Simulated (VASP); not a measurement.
Crystal: MgO.

```
Mg O
1.0
     2.89395    0.00000    0.00000
    -1.44698    2.50623    0.00000
     0.00000    0.00000    2.71988
Mg O
1 1
Direct
  0.00000 0.00000 0.00000
  0.33333 0.66667 0.50000
```

This cell differs from its parent crystal: strain -0.015 along x and y, +0.015 along z.

Base run:

* Program: VASP 6.6.1
* Functional: LDA
* Potentials or basis: VASP PAW LDA potentials, release 64 (Mg, O)
* Cutoff: 520 eV
* k mesh: 9 × 9 × 8
* Occupations: gaussian, width 0.05 eV
* Spin: no spin polarisation

Its results: band gap on the k mesh 2.97 eV, indirect (least direct gap 3.43 eV); pressure -9.7 GPa.

Q: The run is repeated on the same cell with these changes: potentials or basis from VASP PAW LDA potentials, release 64 (Mg, O) to VASP PAW LDA potentials, release 64 (Mg_sv, O); cutoff from 520 eV to 600 eV; further incar settings from ALGO = Normal; EDIFF = 1e-06; NBANDS = 11 to ALGO = Normal; EDIFF = 1e-06; NBANDS = 15; valence electrons from 8 to 16. What comes out?

A: Band gap on the k mesh 3.00 eV, indirect (least direct gap 3.46 eV); pressure -8.0 GPa.

Caveats: the cutoff is under 1.25 times the usual one of these potentials, so pressure, stress and relaxed cells hold a basis-set (Pulay) error (some runs).

A k mesh can miss the band edges.

Follow-up:

There is a fault in the input of one of the VASP runs behind these results (MgO, LDA, 9×9×8 mesh, Mg_sv). ENCUT = 600 eV leaves little margin over the default cutoff (ENMAX) of the Mg_sv potential. An incomplete basis shows most in the stress, where it acts as a false pressure (Pulay stress), and so also in a relaxed cell. The usual choice for stresses is about 1.3 times the largest ENMAX.

The run was repeated with this line in the INCAR, and nothing else changed:

```
ENCUT = 650
```

|  | first run | second run |
| --- | --- | --- |
| pressure (GPa) | -7.97 | -8.30 |
| gap on the k mesh (eV) | 3.00 | 2.99 |

With the change the pressure falls by 0.33 GPa. As far as this setting goes, the second run's values are the better ones. The other settings and the input cell are as before, and weren't tested.

Both runs used VASP 6.6.1, the later one in a build with local bug fixes that don't change this comparison. The second took 10 s on one core of an Intel Xeon Platinum 8375C, on a shared host.

The runs were started with `mpirun -np 1 vasp_std > vasp.out`.
